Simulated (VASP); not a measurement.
The system is C.

```
CELL_PARAMETERS angstrom
2.46729 0.00000 0.00000
-1.23365 2.13674 0.00000
0.00000 0.00000 7.80307
ATOMIC_POSITIONS crystal
C 0.00000 0.00000 0.25000
C 0.00000 0.00000 0.75000
C 0.33333 0.66667 0.25000
C 0.66667 0.33333 0.75000
```

| Quantity | Value |
| --- | --- |
| Program | VASP 6.6.1 |
| Task | relaxation of cell and atoms |
| Functional | LDA |
| Potentials or basis | VASP PAW LDA potentials, recommended |
| Cutoff | 350 eV |
| k mesh | 9 × 9 × 2 |
| Occupations | gaussian, width 0.02 eV |
| Spin | no spin polarisation |

At the start: pressure -11.4 GPa; volume 10.28 Å³/atom.

Q: Where does the relaxation end?

A: After 15 steps the energy has fallen by 53.0 meV/atom and the volume is 8.35 Å³/atom (-18.8 %); space group P6_3/mmc (No. 194).

The path:
```
step  energy change (eV)  largest force (eV/Å)  pressure (GPa)  volume (Å³)
   1              0.0000                0.0000          -11.43        41.14
   2              0.2006                0.0000           25.63        36.92
   3             -0.0537                0.0000           -1.31        39.78
   4             -0.0537                0.0000           -0.98        39.74
   5             -0.0917                0.0000           -0.91        38.91
   6             -0.1594                0.0000           -0.98        36.99
   7             -0.2101                0.0000           -1.56        33.12
   8             -0.2112                0.0000           -1.45        33.69
   9             -0.1903                0.0000            8.42        32.67
  10             -0.2119                0.0000           -0.03        33.53
  11             -0.2119                0.0000            0.00        33.53
  12             -0.2120                0.0000            0.03        33.48
  13             -0.2120                0.0000            0.10        33.39
  14             -0.2118                0.0000           -0.68        33.43
  15             -0.2120                0.0000            0.01        33.39
```

Final structure:
```
CELL_PARAMETERS angstrom
2.44234 0.00000 0.00000
-1.22117 2.11513 0.00000
0.00000 0.00000 6.46406
ATOMIC_POSITIONS crystal
C 0.00000 0.00000 0.25000
C 0.00000 0.00000 0.75000
C 0.33333 0.66667 0.25000
C 0.66667 0.33333 0.75000
```

Caveat: the k mesh is coarse (spacing up to 0.40 Å⁻¹), so the values aren't converged; the volume moved by over fifteen percent.

Timing: the LDA cell relaxation behind this (4 atoms in its input) took 16 s on one MPI rank of Intel Xeon 6975P-C (Granite Rapids). Launch command: `mpirun -np 1 vasp_std > vasp.out`. The host was shared, so the time is rough.

Follow-up:

There is a fault in the input of the VASP run above. ENCUT = 350 eV lies below the default cutoff (ENMAX) of the C potential. An incomplete basis shows most in the stress, where it acts as a false pressure (Pulay stress), and so also in a relaxed cell. The usual choice for stresses is about 1.3 times the largest ENMAX.

So the calculation was run again with this line in the INCAR, and nothing else changed:

```
ENCUT = 520
```

|  | first run | second run |
| --- | --- | --- |
| relaxed volume per atom (Å³) | 8.35 | 8.52 |
| relaxed length of the first cell vector (Å) | 2.442 | 2.447 |
| relaxed length of the third cell vector (Å) | 6.464 | 6.572 |

With the change the relaxed volume per atom grows by 0.17 Å³ (2.0 %). As far as this setting goes, the second run's values are the better ones. But the second run ends far from its input cell, whose plane waves it kept, so it should be relaxed again from there. The other settings and the input cell are as before, and weren't tested.

Both runs used VASP 6.6.1, the later one in a build with local bug fixes that don't change this comparison. The second took 57 s on one core of an Intel Xeon Platinum 8259CL, on a shared host.
